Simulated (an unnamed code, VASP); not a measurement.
**MoS2 in two plane-wave programs**

Aim: how closely do two programs agree when they are given the same cell, functional and k mesh? The cell is taken from a series of runs on this material, whose earlier steps may have relaxed, scaled, displaced or heated it; both programs get it as it stands.

Program: the unnamed code. Level of theory: plane waves, with VASP 6.6.1 beside it; PBEsol. Results are calculated unless marked as measured.

### 1. Starting point

The cell holds 3 atoms: 1 Mo and 2 S. Cell: a = 3.113 Å, b = 3.113 Å, c = 29.504 Å, α = 90.0°, β = 90.0°, γ = 120.0°. It derives from MoS2. Vacuum lies along c.

### 2. VASP: zone-centre phonons, PBEsol

Second derivatives magnify differences that forces hide, and they need a tight electronic threshold.

Lines of VASP's logs that name or quote its potential files are left out.

Contents of INCAR:

```
SYSTEM = MoS2
PREC = Accurate
ENCUT = 500
EDIFF = 1E-08
NELM = 120
ISMEAR = 1
SIGMA = 0.2
LREAL = .FALSE.
ALGO = Normal
GGA = PS
NBANDS = 19
LASPH = .TRUE.
LORBIT = 11
LWAVE = .FALSE.
LCHARG = .FALSE.
ISIF = 2
LDIPOL = .TRUE.
IDIPOL = 3
DIPOL = 0.5 0.5 0.339
LVHAR = .TRUE.
IBRION = 8
GGA_COMPAT = .FALSE.
NELMDL = -8
KPAR = 2
```

Contents of POSCAR:

```
MoS2
1.0
    3.1127453568      0.0000000000      0.0000000000
   -1.5563726784      2.6957165545      0.0000000000
    0.0000000000      0.0000000000     29.5040000000
Mo S
1 2
Direct
    0.0000000000      0.0000000000      0.3389370933
    0.3333333333      0.6666666667      0.3933579843
    0.6666666667      0.3333333333      0.2845162023
```

Contents of KPOINTS:

```
Automatic mesh
0
Gamma
18 18 1
0 0 0
```

Potentials, in the order of the species: Mo_sv and S (PBE family, release 64).

On the command line:

```sh
mpirun -np 2 vasp_std
```

Numbers of over 12 decimals in the logs are rounded to 6 here.

The log of the run:

```text
[banner, memory and clock lines left out]
running    2 mpi-ranks, on    1 nodes
 distrk:  each k-point on    1 cores,    2 groups
 distr:  one band on    1 cores,    1 groups

 POSCAR found type information on POSCAR MoS
 POSCAR found :  2 types and       3 ions
|                                                                             |
|               ----> ADVICE to this user running VASP <----                  |
|                                                                             |
|     You enforced a specific xc type in the INCAR file but a different       |
|     [... a line on the potential file left out ...]
|     I HOPE YOU KNOW WHAT YOU ARE DOING!                                     |
|                                                                             |

 LDA part: xc-table for (Slater+PW92), standard interpolation
 POSCAR, INCAR and KPOINTS ok, starting setup
 FFT: planning ... GRIDC
 FFT: planning ... GRID_SOFT
 FFT: planning ... GRID
 WAVECAR not read
 entering main loop
       N       E                     dE             d eps       ncg     rms          rms(c)
DAV:   1     0.146546601017E+03    0.14655E+03   -0.12741E+04  1998   0.998E+02
DAV:   2    -0.117437669353E+02   -0.15829E+03   -0.15501E+03  2017   0.214E+02
DAV:   3    -0.239140060937E+02   -0.12170E+02   -0.12092E+02  1909   0.554E+01
DAV:   4    -0.240805491534E+02   -0.16654E+00   -0.16574E+00  1893   0.696E+00
DAV:   5    -0.240840439144E+02   -0.34948E-02   -0.34941E-02  1914   0.992E-01
DAV:   6    -0.240841715611E+02   -0.12765E-03   -0.12764E-03  1921   0.172E-01
DAV:   7    -0.240841776393E+02   -0.60782E-05   -0.60781E-05  1945   0.335E-02
DAV:   8    -0.240841779778E+02   -0.33858E-06   -0.33835E-06  1943   0.735E-03    0.250E+01
DAV:   9    -0.231595831389E+02    0.92459E+00   -0.14469E+01  1462   0.214E+01    0.948E+00
DAV:  10    -0.230793797851E+02    0.80203E-01   -0.11592E+01  1483   0.175E+01    0.715E+00
DAV:  11    -0.225727587593E+02    0.50662E+00   -0.27675E+00  1477   0.885E+00    0.176E+00
DAV:  12    -0.225792503189E+02   -0.64916E-02   -0.91993E-02  1688   0.181E+00    0.100E+00
DAV:  13    -0.225710964699E+02    0.81538E-02   -0.45184E-02  1580   0.120E+00    0.177E-01
DAV:  14    -0.225708617953E+02    0.23467E-03   -0.15038E-03  1692   0.242E-01    0.710E-02
[...]
DAV:  23    -0.225712007864E+02   -0.12268E-04   -0.50071E-07  1623   0.258E-03    0.363E-04
DAV:  24    -0.225712045580E+02   -0.37716E-05   -0.73164E-08  1706   0.830E-04    0.281E-04
DAV:  25    -0.225712066995E+02   -0.21415E-05   -0.41803E-08  1444   0.520E-04    0.973E-05
DAV:  26    -0.225712073434E+02   -0.64386E-06   -0.47891E-09  1437   0.200E-04    0.543E-05
DAV:  27    -0.225712076216E+02   -0.27821E-06   -0.16542E-09  1194   0.179E-04    0.433E-05
DAV:  28    -0.225712076639E+02   -0.42302E-07    0.47421E-10  1160   0.547E-05    0.382E-05
DAV:  29    -0.225712076792E+02   -0.15283E-07    0.55298E-10   969   0.387E-05    0.879E-06
DAV:  30    -0.225712076830E+02   -0.38581E-08    0.63171E-10   953   0.250E-05
   1 F= -.22571208E+02 E0= -.22571789E+02  d E =0.174438E-02
 Linear response reoptimize wavefunctions to high precision
DAV:   1    -0.225712076845E+02   -0.14443E-08    0.64248E-10  1028   0.952E-06
DAV:   2    -0.225712076845E+02   -0.14552E-10    0.66752E-10   937   0.364E-06
 Linear response DOF=           4
 Linear response progress:
  Degree of freedom:   1/  4
       N       E                     dE             d eps       ncg     rms          rms(c)
RMM:   1    -0.768896249391E+00   -0.76890E+00    0.35890E+00  3735   0.205E+01
RMM:   2    -0.565570347338E+00    0.20333E+00   -0.27914E-01  5203   0.367E+00    0.136E-01
RMM:   3    -0.565080782984E+00    0.48956E-03   -0.62997E-03  6895   0.507E-01    0.705E-02
RMM:   4    -0.564084639181E+00    0.99614E-03   -0.67809E-04  7583   0.165E-01    0.263E-02
RMM:   5    -0.563887805356E+00    0.19683E-03   -0.11844E-04  8021   0.528E-02    0.693E-03
RMM:   6    -0.563920381516E+00   -0.32576E-04   -0.20658E-05  7474   0.183E-02    0.356E-03
RMM:   7    -0.563936090109E+00   -0.15709E-04   -0.16807E-05  7429   0.840E-03    0.154E-03
RMM:   8    -0.563960363304E+00   -0.24273E-04   -0.98015E-06  7088   0.452E-03    0.513E-04
RMM:   9    -0.563956946678E+00    0.34166E-05   -0.36677E-06  7495   0.211E-03    0.116E-04
RMM:  10    -0.563958360211E+00   -0.14135E-05   -0.35219E-06  8122   0.106E-03    0.659E-05
RMM:  11    -0.563960164879E+00   -0.18047E-05   -0.24723E-06  7371   0.624E-04    0.126E-05
RMM:  12    -0.563960215794E+00   -0.50915E-07   -0.16384E-06  8500   0.327E-04    0.138E-05
RMM:  13    -0.563960435302E+00   -0.21951E-06   -0.16367E-06  7875   0.192E-04    0.101E-05
RMM:  14    -0.563960849794E+00   -0.41449E-06   -0.99696E-07  7423   0.131E-04    0.335E-06
RMM:  15    -0.563960653786E+00    0.19601E-06   -0.14582E-07  6972   0.734E-05    0.392E-06
RMM:  16    -0.563960772950E+00   -0.11916E-06   -0.14884E-07  7596   0.486E-05    0.110E-06
RMM:  17    -0.563960798713E+00   -0.25764E-07   -0.21710E-07  8334   0.300E-05    0.848E-07
RMM:  18    -0.563960817946E+00   -0.19233E-07   -0.14455E-07  7653   0.206E-05    0.541E-07
RMM:  19    -0.563960836790E+00   -0.18844E-07   -0.11035E-07  7518   0.154E-05    0.827E-08
 first order change of Fermi-energy   0.21596E-03
 force on displaced ion       1 direction 1 :  -8.188   0.000   0.000
 Linear response progress:
  Degree of freedom:   2/  4
       N       E                     dE             d eps       ncg     rms          rms(c)
RMM:   1    -0.934615679592E+00   -0.93462E+00    0.42632E+00  1752   0.203E+01
RMM:   2    -0.764849311846E+00    0.16977E+00   -0.28904E-01  2310   0.354E+00    0.601E-01
RMM:   3    -0.743132331342E+00    0.21717E-01   -0.12840E-01  2728   0.128E+00    0.488E-01
RMM:   4    -0.727836155797E+00    0.15296E-01   -0.11600E-02  2524   0.468E-01    0.151E-01
RMM:   5    -0.727497333000E+00    0.33882E-03   -0.23087E-03  2852   0.182E-01    0.100E-01
RMM:   6    -0.727753380064E+00   -0.25605E-03   -0.25591E-04  2706   0.699E-02    0.443E-02
RMM:   7    -0.727992130670E+00   -0.23875E-03   -0.14161E-04  2853   0.451E-02    0.129E-02
RMM:   8    -0.728056219566E+00   -0.64089E-04   -0.11920E-05  3040   0.172E-02    0.848E-03
RMM:   9    -0.728277382251E+00   -0.22116E-03   -0.21459E-05  2511   0.164E-02    0.659E-03
RMM:  10    -0.728360170899E+00   -0.82789E-04   -0.32483E-06  2701   0.828E-03    0.216E-03
RMM:  11    -0.728423393849E+00   -0.63223E-04   -0.52537E-06  2615   0.626E-03    0.139E-03
RMM:  12    -0.728468688375E+00   -0.45295E-04    0.90933E-07  2716   0.452E-03    0.726E-04
RMM:  13    -0.728473659403E+00   -0.49710E-05    0.23958E-07  2760   0.321E-03    0.450E-04
RMM:  14    -0.728469757206E+00    0.39022E-05    0.12242E-08  2912   0.966E-04    0.316E-04
[...]
RMM:  20    -0.728438762983E+00    0.30836E-06    0.11678E-07  2695   0.648E-05    0.912E-06
RMM:  21    -0.728438813853E+00   -0.50870E-07    0.81821E-09  2788   0.342E-05    0.343E-06
RMM:  22    -0.728439134019E+00   -0.32017E-06    0.24322E-08  2740   0.228E-05    0.405E-06
RMM:  23    -0.728439462849E+00   -0.32883E-06    0.93329E-09  2735   0.195E-05    0.606E-06
RMM:  24    -0.728439672772E+00   -0.20992E-06    0.17766E-08  2671   0.158E-05    0.244E-06
RMM:  25    -0.728439790428E+00   -0.11766E-06    0.14448E-08  2527   0.124E-05    0.684E-07
RMM:  26    -0.728439827233E+00   -0.36805E-07    0.10641E-08  2497   0.106E-05    0.459E-07
RMM:  27    -0.728439828470E+00   -0.12368E-08    0.15362E-08  2291   0.910E-06    0.959E-08
 first order change of Fermi-energy   0.23898E+00
 force on displaced ion       1 direction 3 :  -0.000   0.000 -57.288
 Linear response progress:
  Degree of freedom:   3/  4
       N       E                     dE             d eps       ncg     rms          rms(c)
RMM:   1    -0.103114538382E+00   -0.10311E+00   -0.12433E-01 15423   0.175E+00
RMM:   2    -0.899552845648E-01    0.13159E-01   -0.11780E-02 10486   0.551E-01    0.116E-01
RMM:   3    -0.903544546684E-01   -0.39917E-03   -0.55802E-04 10461   0.124E-01    0.647E-02
RMM:   4    -0.906395845475E-01   -0.28513E-03   -0.10410E-04 10689   0.519E-02    0.128E-02
RMM:   5    -0.906173557552E-01    0.22229E-04   -0.34800E-06 11268   0.120E-02    0.561E-03
RMM:   6    -0.905973124742E-01    0.20043E-04    0.62512E-07 11173   0.407E-03    0.201E-03
RMM:   7    -0.906073499339E-01   -0.10037E-04   -0.40096E-07 10529   0.161E-03    0.768E-04
RMM:   8    -0.906082031332E-01   -0.85320E-06   -0.81387E-08 10888   0.629E-04    0.289E-04
RMM:   9    -0.906078085710E-01    0.39456E-06   -0.14717E-08 11901   0.172E-04    0.107E-04
RMM:  10    -0.906074305876E-01    0.37798E-06   -0.34560E-08 11082   0.672E-05    0.263E-05
RMM:  11    -0.906073913906E-01    0.39197E-07   -0.37098E-08 12029   0.351E-05    0.614E-06
RMM:  12    -0.906074147591E-01   -0.23369E-07   -0.58115E-09 11527   0.145E-05    0.322E-06
RMM:  13    -0.906074316751E-01   -0.16916E-07    0.38042E-09 11146   0.112E-05    0.907E-07
RMM:  14    -0.906074249757E-01    0.66994E-08    0.53094E-09  9616   0.819E-06    0.473E-07
 first order change of Fermi-energy   0.14972E-03
 force on displaced ion       2 direction 1 :  -6.179   0.001  -0.001
 Linear response progress:
  Degree of freedom:   4/  4
       N       E                     dE             d eps       ncg     rms          rms(c)
RMM:   1    -0.221086817492E+00   -0.22109E+00   -0.31776E-01  3641   0.239E+00
RMM:   2    -0.156474087044E+00    0.64613E-01   -0.25130E-02  2387   0.852E-01    0.444E-01
RMM:   3    -0.152780277231E+00    0.36938E-02   -0.26039E-02  2504   0.535E-01    0.345E-01
RMM:   4    -0.149503664150E+00    0.32766E-02   -0.29037E-03  2150   0.227E-01    0.164E-01
RMM:   5    -0.149735509902E+00   -0.23185E-03   -0.33065E-04  2304   0.898E-02    0.636E-02
RMM:   6    -0.150010957756E+00   -0.27545E-03   -0.95029E-05  2245   0.538E-02    0.337E-02
RMM:   7    -0.149989651012E+00    0.21307E-04   -0.26462E-05  2244   0.322E-02    0.131E-02
RMM:   8    -0.150099434188E+00   -0.10978E-03   -0.41841E-06  2447   0.101E-02    0.285E-03
RMM:   9    -0.150124596775E+00   -0.25163E-04   -0.76268E-09  2441   0.269E-03    0.216E-03
RMM:  10    -0.150204487383E+00   -0.79891E-04   -0.25117E-06  2348   0.485E-03    0.940E-04
RMM:  11    -0.150223237286E+00   -0.18750E-04    0.85436E-07  2334   0.177E-03    0.780E-04
RMM:  12    -0.150241902112E+00   -0.18665E-04   -0.71798E-07  2464   0.204E-03    0.319E-04
RMM:  13    -0.150240182690E+00    0.17194E-05    0.50806E-07  2398   0.585E-04    0.195E-04
RMM:  14    -0.150241847149E+00   -0.16645E-05   -0.51409E-07  2595   0.107E-03    0.120E-04
[...]
RMM:  19    -0.150235043452E+00    0.38909E-06   -0.30756E-08  2520   0.488E-05    0.652E-06
RMM:  20    -0.150234988624E+00    0.54828E-07   -0.25771E-08  2403   0.245E-05    0.234E-06
RMM:  21    -0.150235033646E+00   -0.45022E-07   -0.10226E-08  2380   0.143E-05    0.166E-06
RMM:  22    -0.150235085593E+00   -0.51947E-07    0.23363E-09  2203   0.126E-05    0.133E-06
RMM:  23    -0.150235214595E+00   -0.12900E-06    0.56114E-09  2289   0.118E-05    0.696E-07
RMM:  24    -0.150235267627E+00   -0.53032E-07   -0.54407E-09  2124   0.843E-06    0.451E-07
RMM:  25    -0.150235301208E+00   -0.33581E-07   -0.92870E-09  2137   0.870E-06    0.202E-07
RMM:  26    -0.150235305399E+00   -0.41915E-08   -0.50101E-10  1629   0.738E-06    0.142E-07
 first order change of Fermi-energy  -0.45715E+00
 force on displaced ion       2 direction 3 :  -0.000   0.000  -6.140
 Linear response finished
```

OUTCAR, selected parts (step 2):

```text
ion  position               nearest neighbor table
   1  0.000  0.000  0.339-   3 2.41   2 2.41   3 2.41   2 2.41   3 2.41   2 2.41
   2  0.333  0.667  0.393-   1 2.41   1 2.41   1 2.41
   3  0.667  0.333  0.285-   1 2.41   1 2.41   1 2.41

  LATTYP: Found a hexagonal cell.
 ALAT       =     3.1127453568
 C/A-ratio  =     9.4784496058

 Subroutine GETGRP returns: Found 12 space group operations
 (whereof  6 operations were pure point group operations)

The static configuration has the point symmetry C_3v.
 The point group associated with its full space group is D_3d.

 Found     37 irreducible k-points:

   k-points           NKPTS =     37   k-points in BZ     NKDIM =     37   number of bands    NBANDS=     19

   dimension x,y,z NGX =    24 NGY =   24 NGZ =  216
   dimension x,y,z NGXF=    48 NGYF=   48 NGZF=  432

   ENCUT  =  500.0 eV  36.75 Ry    6.06 a.u.   5.68  5.68 53.79*2*pi/ulx,y,z

   NELECT =      26.0000    total number of electrons

 k-points in reciprocal lattice and weights: Automatic mesh
   0.00000000  0.00000000  0.00000000       0.003
   0.05555556  0.00000000  0.00000000       0.019
   0.11111111  0.00000000  0.00000000       0.019
   0.16666667  0.00000000  0.00000000       0.019
   0.22222222 -0.00000000  0.00000000       0.019
   0.27777778 -0.00000000  0.00000000       0.019
   0.33333333  0.00000000  0.00000000       0.019
   0.38888889 -0.00000000  0.00000000       0.019
   0.44444444 -0.00000000  0.00000000       0.019
[...]
0.33333333  0.27777778  0.00000000       0.037
   0.33333333  0.33333333  0.00000000       0.006

 dipolmoment           0.000000      0.000000      0.000000 electrons x Angstroem

 average (electrostatic) potential at core
       1 -84.5269       2 -94.4993       3 -94.4993

  Total        0.0044621      0.0044621     -0.0132052     -0.0000000      0.0000000     -0.0000000
  in kB        0.0288771      0.0288771     -0.0854587     -0.0000000      0.0000000     -0.0000000
  external PRESSURE =      -0.0092348 kB  Pullay stress =       0.0000000 kB

  energy-cutoff  :      500.00
  volume of cell :      247.57
      direct lattice vectors                 reciprocal lattice vectors
     3.112745357  0.000000000  0.000000000     0.321259816  0.185479441  0.000000000
    -1.556372678  2.695716555  0.000000000     0.000000000  0.370958882  0.000000000
     0.000000000  0.000000000 29.504000000     0.000000000  0.000000000  0.033893709

 POSITION                                       TOTAL-FORCE (eV/Angst)
 -----------------------------------------------------------------------------------
      0.00000      0.00000     10.00000        -0.000000      0.000000      0.000000
     -0.00000      1.79714     11.60563        -0.000000     -0.000000      0.003066
      1.55637      0.89857      8.39437         0.000000      0.000000     -0.003066
 -----------------------------------------------------------------------------------
    total drift:                               -0.000000     -0.000000      0.000021

 Eigenvectors and eigenvalues of the dynamical matrix
 ----------------------------------------------------

   1 f  =   13.292461 THz    83.518997 2PiTHz  443.388778 cm-1    54.973177 meV
             X         Y         Z           dx          dy          dz
      0.000000  0.000000 10.000000     0.000000   -0.000000    0.931639
     -0.000000  1.797144 11.605634     0.000000    0.000000   -0.256952
      1.556373  0.898572  8.394366    -0.000000   -0.000000   -0.256952

   2 f  =   10.911031 THz    68.556030 2PiTHz  363.952822 cm-1    45.124379 meV
             X         Y         Z           dx          dy          dz
      0.000000  0.000000 10.000000    -0.000000   -0.000000   -0.000000
     -0.000000  1.797144 11.605634    -0.000000   -0.000000    0.707107
      1.556373  0.898572  8.394366     0.000000    0.000000   -0.707107

   3 f  =    7.946550 THz    49.929647 2PiTHz  265.068381 cm-1    32.864276 meV
             X         Y         Z           dx          dy          dz
      0.000000  0.000000 10.000000     0.000000   -0.000000    0.000000
     -0.000000  1.797144 11.605634    -0.707107    0.000413   -0.000000
      1.556373  0.898572  8.394366     0.707107   -0.000413    0.000000

   4 f  =    7.946550 THz    49.929647 2PiTHz  265.068381 cm-1    32.864276 meV
             X         Y         Z           dx          dy          dz
      0.000000  0.000000 10.000000    -0.000000   -0.000000   -0.000000
     -0.000000  1.797144 11.605634     0.000413    0.707107   -0.000000
      1.556373  0.898572  8.394366    -0.000413   -0.707107   -0.000000

   5 f  =    7.203699 THz    45.262176 2PiTHz  240.289535 cm-1    29.792092 meV
             X         Y         Z           dx          dy          dz
      0.000000  0.000000 10.000000    -0.633994    0.000097    0.000000
     -0.000000  1.797144 11.605634     0.546833   -0.000084   -0.000000
      1.556373  0.898572  8.394366     0.546833   -0.000084    0.000000

   6 f  =    7.203699 THz    45.262176 2PiTHz  240.289535 cm-1    29.792092 meV
             X         Y         Z           dx          dy          dz
      0.000000  0.000000 10.000000     0.000097    0.633994   -0.000000
     -0.000000  1.797144 11.605634    -0.000084   -0.546833    0.000000
      1.556373  0.898572  8.394366    -0.000084   -0.546833   -0.000000

   7 f/i=    0.009575 THz     0.060165 2PiTHz    0.319404 cm-1     0.039601 meV
             X         Y         Z           dx          dy          dz
      0.000000  0.000000 10.000000    -0.531803    0.561460    0.000000
     -0.000000  1.797144 11.605634    -0.308284    0.325476    0.000000
      1.556373  0.898572  8.394366    -0.308284    0.325476    0.000000

   8 f/i=    0.009575 THz     0.060165 2PiTHz    0.319404 cm-1     0.039601 meV
             X         Y         Z           dx          dy          dz
      0.000000  0.000000 10.000000    -0.561460   -0.531803   -0.000000
     -0.000000  1.797144 11.605634    -0.325476   -0.308284   -0.000000
      1.556373  0.898572  8.394366    -0.325476   -0.308284   -0.000000

   9 f/i=    7.496811 THz    47.103850 2PiTHz  250.066682 cm-1    31.004303 meV
             X         Y         Z           dx          dy          dz
      0.000000  0.000000 10.000000     0.000000    0.000000   -0.363385
     -0.000000  1.797144 11.605634     0.000000    0.000000   -0.658768
      1.556373  0.898572  8.394366     0.000000    0.000000   -0.658768

 ELASTIC MODULI CONTR FROM IONIC RELAXATION (kBar)
 Direction    XX          YY          ZZ          XY          YZ          ZX
 --------------------------------------------------------------------------------
 XX        -207.0488   -120.4486   -300.2797     -0.0000    112.0451      0.0000
 YY        -120.4486   -207.0488   -300.2797     -0.0000   -112.0451      0.0000
 ZZ        -300.2797   -300.2797   -550.6478     -0.0000      0.0000      0.0000
 XY          -0.0000     -0.0000     -0.0000    -43.3001      0.0000    101.5110
 YZ         112.0451   -112.0451      0.0000      0.0000   -289.9325     -0.0000
 ZX           0.0000      0.0000      0.0000    101.5110     -0.0000   -237.9784
 --------------------------------------------------------------------------------

 vacuum level on the upper side and lower side of the slab         2.757         2.757
```

This run has no spin polarisation, so a moment on Mo, if there is one, isn't seen. Energies printed during the response cycles are not total energies of the cell. The PAW data sets were made with PBE, which is usual practice but a small mismatch for other functionals.

### A fault in the set-up: the dipole correction in a response run

The input of VASP's phonon run in step 2 combines linear response (IBRION = 8) with the dipole correction (LDIPOL). VASP doesn't warn of that, but in this version the combination can spoil the modes that move atoms along the normal. The modes show it: a free slab can be moved in any direction at no cost, so three of them must be zero, yet only two lie within 10 cm⁻¹ of zero.

The rerun leaves the dipole correction out. Changes to INCAR:

```diff
-LDIPOL = .TRUE.
-IDIPOL = 3
-DIPOL = 0.5 0.5 0.339
-LVHAR = .TRUE.
-KPAR = 2
+KPAR = 4
```

KPAR shares the k points among the ranks. The runs side by side:

| run | LDIPOL |
| --- | --- |
| first run | on |
| rerun | off |
| finite displacements | on |

The modes in cm⁻¹, with imaginary ones negative and each column sorted, so that a row need not be the same vibration throughout:

| no. | first run | rerun | finite displacements |
| --- | --- | --- | --- |
| 1 | -250.1 | -0.4 | -0.4 |
| 2 | -0.3 | -0.3 | -0.4 |
| 3 | -0.3 | -0.3 | -0.2 |
| 4 | 240.3 | 240.3 | 240.2 |
| 5 | 240.3 | 240.3 | 240.2 |
| 6 | 265.1 | 265.1 | 265.1 |
| 7 | 265.1 | 265.1 | 265.1 |
| 8 | 364.0 | 363.6 | 363.6 |
| 9 | 443.4 | 402.0 | 402.0 |

Finite displacements (IBRION = 6) are an independent check, and do work with the dipole correction. Row by row, the rerun and that check differ by at most 0.2 cm⁻¹. Differences are taken before rounding. The first run was on 2 MPI ranks of AMD EPYC 9B14 (Zen 4), shared host. The new runs used another build of VASP 6.6.1, on 4 MPI ranks of AMD EPYC (Zen 3) in a virtual machine, shared host.

Row by row, the first run and the rerun differ most at no. 1 (-250.1 against -0.4 cm⁻¹) and no. 9 (443.4 against 402.0 cm⁻¹). The new values replace the first ones. The other numbers above are still those of the first settings.

[end of part 1 of 2]

[Lines on the potential files, build, host, timing and source positions are cut from VASP's logs without a mark.]

[Logs are printed without paths, hosts, clocks, repeated set-up lines and the standing remarks that a program may print on its own settings, such as how far it seeks lower states.]

[Hosts, paths, dates, database ids (printed as entryN), source tags and the programs' standing remarks are cut or masked in the printed files.]

[VASP runs that did not converge can be left out without a line of their own.]
